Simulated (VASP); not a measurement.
Crystal: SiB3W.

```
Si B W
1.0
     3.74086    0.00000    0.00000
     0.00000    3.74086    0.00000
     0.00000    0.00000    3.74086
Si B W
1 3 1
Cartesian
  1.8704 1.8704 1.8704
  0.0000 1.8704 1.8704
  1.8704 0.0000 1.8704
  1.8704 1.8704 0.0000
  0.0000 0.0000 0.0000
```

| Item | Value |
| --- | --- |
| Program | VASP 6.6.1 |
| Task | relaxation of cell and atoms |
| Functional | PBE |
| Potentials or basis | VASP PAW PBE potentials, release 64 (Si, B, W_sv) |
| Cutoff | 500 eV |
| k mesh | 4 × 4 × 4 |
| Occupations | gaussian, width 0.1 eV |
| Spin | no spin polarisation |

At the start: pressure 12.8 GPa; volume 10.47 Å³/atom.

Question: Where does the relaxation end?

Answer: Over 3 steps the energy falls by 28.1 meV/atom and the volume is 11.22 Å³/atom (+7.1 %); space group Pm-3m (No. 221, to 0.05 Å).

Step by step:
```
step  energy change (eV)  largest force (eV/Å)  pressure (GPa)  volume (Å³)
   1              0.0000                0.0000           12.81        52.35
   2             -0.0725                0.0000           -7.27        58.95
   3             -0.1406                0.0000           -0.03        56.09
```

Final structure:
```
Si B W
1.0
     3.82797    0.00000    0.00000
     0.00000    3.82797    0.00000
     0.00000    0.00000    3.82797
Si B W
1 3 1
Direct
  0.50000 0.50000 0.50000
  0.00000 0.50000 0.50000
  0.50000 0.00000 0.50000
  0.50000 0.50000 0.00000
  0.00000 0.00000 0.00000
```

Caveat: the k points lie up to 0.41 Å⁻¹ apart in the final cell.

The PBE cell relaxation behind this (5 atoms in its input) took 25 s on one MPI rank of Intel Xeon 6975P-C. Launch command: `mpirun -np 1 vasp_std > vasp.out`. The host was shared with other jobs.

Checking the settings:

The output of the VASP run above holds a warning:

```
Your highest band is occupied at some k-points! Unless you are
performing a calculation for an insulator or semiconductor, without
unoccupied bands, you have included TOO FEW BANDS!! Please increase
the parameter NBANDS in file INCAR to ensure that the highest band
is unoccupied at all k-points. It is always recommended to include
a few unoccupied bands to accelerate the convergence of
molecular-dynamics runs (even for insulators or semiconductors),
since the presence of unoccupied bands improves wavefunction
prediction and helps to suppress 'band-crossings'.
```

With 17 bands the highest one wasn't always empty. A run without an empty band can't tell whether further states should be occupied, and if they should, its results are off.

The run was repeated with this line in the INCAR, and nothing else changed:

```
NBANDS = 24
```

The warning no longer appears.

|  | first run | second run |
| --- | --- | --- |
| relaxed volume per atom (Å³) | 11.22 | 11.22 |
| relaxed length of the first cell vector (Å) | 3.828 | 3.828 |

Here the values hardly move, which could only be known by checking.

Both runs used VASP 6.6.1, the later one in a build with local bug fixes. The second took 21 s on one core of an Intel Xeon 6975P-C, on a shared host.
